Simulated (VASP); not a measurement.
SnSb:

```
CELL_PARAMETERS angstrom
3.80331 0.00000 0.00000
0.00000 3.80331 0.00000
0.00000 0.00000 3.80331
ATOMIC_POSITIONS crystal
Sb 0.00000 0.00000 0.00000
Sn 0.50000 0.50000 0.50000
```

Measurements of this composition are mostly on another form, of space group No. 166.

Base run:

- Program: VASP 6.6.1
- Functional: PBE
- Potentials or basis: VASP PAW PBE potentials, release 64 (Sb_d_GW, Sn_d_GW)
- Cutoff: 450 eV
- k mesh: 5 × 5 × 5
- Occupations: gaussian, width 0.02 eV
- Spin: no spin polarisation

Its results: pressure -0.1 GPa.

**Question.** The run is repeated on the same cell with these changes: cutoff from 450 eV to 350 eV; k mesh from 5 × 5 × 5 to 4 × 4 × 4. What comes out?

**Answer.** Pressure -1.2 GPa.

Caveats: some runs use coarse meshes.

Time and hardware: of two timed runs behind this (PBE single point), the shorter took 6.3 s of wall time and the longer 15 s, on one MPI rank of Intel Xeon Platinum 8259CL (Skylake/Cascade Lake) or Intel Xeon Platinum 8375C (Ice Lake). Shared hosts.

Checking the settings:

The output of one of the VASP runs behind these results (SnSb, PBE, 4×4×4 mesh) holds a warning:

```
Your highest band is occupied at some k-points! Unless you are
performing a calculation for an insulator or semiconductor, without
unoccupied bands, you have included TOO FEW BANDS!! Please increase
the parameter NBANDS in file INCAR to ensure that the highest band
is unoccupied at all k-points. It is always recommended to include
a few unoccupied bands to accelerate the convergence of
molecular-dynamics runs (even for insulators or semiconductors),
since the presence of unoccupied bands improves wavefunction
prediction and helps to suppress 'band-crossings'.
```

With 18 bands the highest one wasn't always empty. A run without an empty band can't tell whether further states should be occupied, and if they should, its results are off.

So the calculation was run again with this line in the INCAR, all else as before:

```
NBANDS = 26
```

The warning no longer appears.

|  | first run | second run |
| --- | --- | --- |
| pressure (GPa) | -1.15 | -1.13 |

Here the values hardly move, which could only be known by checking.

Both runs used VASP 6.6.1, the later one in a build with local bug fixes. The second took 9.9 s on one core of an Intel Xeon 6975P-C, on a shared host.

The runs were launched with:

```sh
cat potpaw_PBE.64/Sb_d_GW/POTCAR potpaw_PBE.64/Sn_d_GW/POTCAR > POTCAR
mpirun -np 1 vasp_std > vasp.out
```
